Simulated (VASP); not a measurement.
Set up this calculation in VASP 6.6.1, as the native input.

| Quantity | Value |
| --- | --- |
| Task | G0W0 quasiparticle levels |
| Functional | PBE |
| Potentials or basis | VASP PAW PBE potentials, release 64 (Si_GW, Ge_d_GW) |
| Cutoff | 500 eV |
| k mesh | 4 × 4 × 2 |
| Occupations | gaussian, width 0.01 eV |
| Spin | no spin polarisation |
| Dipole correction | no |
| GW scheme | G0W0 |
| GW iterations | 1 |
| Cutoff of the response function | 140 |
| Frequency points | 96 |
| Empty bands | 321 |
| Further INCAR settings | ALGO = EVGW0; EDIFF = 1e-08; NBANDS = 339 |

The system is SiGe.

```
Si Ge
1.0
     3.92528    0.00000    0.00000
     0.00000    3.93059    0.00000
     0.00000    0.00000    5.53686
Si Ge
2 2
Direct
  0.75000 0.00000 0.87999
  0.25000 0.00000 0.12001
  0.25000 0.50000 0.36938
  0.75000 0.50000 0.63062
```

One way to write it, as run:

POSCAR

```
SiGe
1.0
    3.9252813494      0.0000000000      0.0000000000
    0.0000000000      3.9305886230      0.0000000000
    0.0000000000      0.0000000000      5.5368564565
Si Ge
2 2
Direct
    0.7500000000      0.0000000000      0.8799877307
    0.2500000000      0.0000000000      0.1200122693
    0.2500000000      0.5000000000      0.3693836834
    0.7500000000      0.5000000000      0.6306163166
```

INCAR.step1

```
PREC     = Accurate       # precision mode
ENCUT    = 500            # plane-wave cutoff, eV
EDIFF    = 1E-8           # SCF threshold, eV
ISMEAR   = 0              # smearing method
SIGMA    = 0.01           # smearing width, eV
LREAL    = False          # projectors in reciprocal space
LASPH    = True           # aspherical terms in the spheres
NELM     = 60             # most SCF steps
ALGO     = Normal         # electronic algorithm
LWAVE    = True           # write WAVECAR
LCHARG   = False          # write CHGCAR
GGA      = PE             # functional
```

INCAR.step2

```
PREC     = Accurate       # precision mode
ENCUT    = 500            # plane-wave cutoff, eV
EDIFF    = 1E-8           # SCF threshold, eV
ISMEAR   = 0              # smearing method
SIGMA    = 0.01           # smearing width, eV
LREAL    = False          # projectors in reciprocal space
LASPH    = True           # aspherical terms in the spheres
NELM     = 1              # most SCF steps
ALGO     = Exact          # electronic algorithm
LWAVE    = True           # write WAVECAR
LCHARG   = False          # write CHGCAR
GGA      = PE             # functional
NBANDS   = 339            # bands
LOPTICS  = True           # frequency-dependent dielectric function
ISTART   = 1
```

INCAR.step3

```
PREC     = Accurate       # precision mode
ENCUT    = 500            # plane-wave cutoff, eV
EDIFF    = 1E-8           # SCF threshold, eV
ISMEAR   = 0              # smearing method
SIGMA    = 0.01           # smearing width, eV
LREAL    = False          # projectors in reciprocal space
LASPH    = True           # aspherical terms in the spheres
ALGO     = EVGW0          # electronic algorithm
LWAVE    = False          # write WAVECAR
LCHARG   = False          # write CHGCAR
GGA      = PE             # functional
NELMGW   = 1            
NBANDS   = 339            # bands
ENCUTGW  = 140.0          # cutoff of the response function
NOMEGA   = 96             # frequency points
PRECFOCK = Fast         
ISTART   = 1            
NBANDSGW = 26           
OMEGAMAX = 20
```

KPOINTS

```
regular mesh
0
Gamma
  4 4 2
```

Potentials or basis: VASP PAW PBE potentials, release 64 (Si_GW, Ge_d_GW).

Run with:

```bash
$ cat potpaw_PBE.64/Si_GW/POTCAR potpaw_PBE.64/Ge_d_GW/POTCAR > POTCAR
$ cp INCAR.step1 INCAR
$ mpirun -np 1 vasp_std > vasp.out
$ cp INCAR.step2 INCAR
$ mpirun -np 1 vasp_std > vasp.out
$ cp INCAR.step3 INCAR
$ mpirun -np 1 vasp_std > vasp.out
```

It gave:

The quasiparticle gap is 0.84 eV. The least direct quasiparticle gap is 1.04 eV. The band gap of the starting levels on the mesh is 0.37 eV and the least direct gap of the starting levels on the mesh is 0.58 eV.

Caveat: the k points lie up to 0.57 Å⁻¹ apart; screening cutoff and mesh are small and nothing is extrapolated, so the quasiparticle values aren't converged.

Wall time 17 min on 1 thread of Intel(R) Xeon(R) 6975P-C (Granite Rapids) (shared host), peak memory 2 GiB.

Checking the settings:

The output of the VASP run above holds a warning:

```
Automatic setting of frequency mesh for GW failed. Frequency mesh
properly not suitable for determining QP energies. Consider
increasing number of kpoints.
```

The frequency grid, with NOMEGA = 96 and OMEGAMAX = 20, is too coarse for a Kohn–Sham gap of 0.37 eV. The warning speaks of k-points, but it appears when OMEGAMAX/NOMEGA is more than about half the Kohn–Sham gap, and a denser frequency grid ends it on the same k mesh.

So the calculation was run again with this line in the INCAR, and nothing else changed:

```
NOMEGA = 192
```

The warning no longer appears. A third run, with NOMEGA = 288, tests whether that is enough.

|  | first run | second run | third run |
| --- | --- | --- | --- |
| quasiparticle gap (eV) | 0.84 | 0.83 | 0.83 |
| least direct quasiparticle gap (eV) | 1.04 | 1.03 | 1.03 |

Here the coarse grid did little harm: the three values of the gap lie within 0.01 eV, and those of the direct gap within 0.01 eV. That could only be known by checking. The k mesh, the bands and the response cutoff are unchanged, so this says nothing about their convergence.

All runs used VASP 6.6.1, the later ones in a build with local bug fixes that don't change this comparison. The second took 25 min on one core of an Intel Xeon 6975P-C, on a shared host.
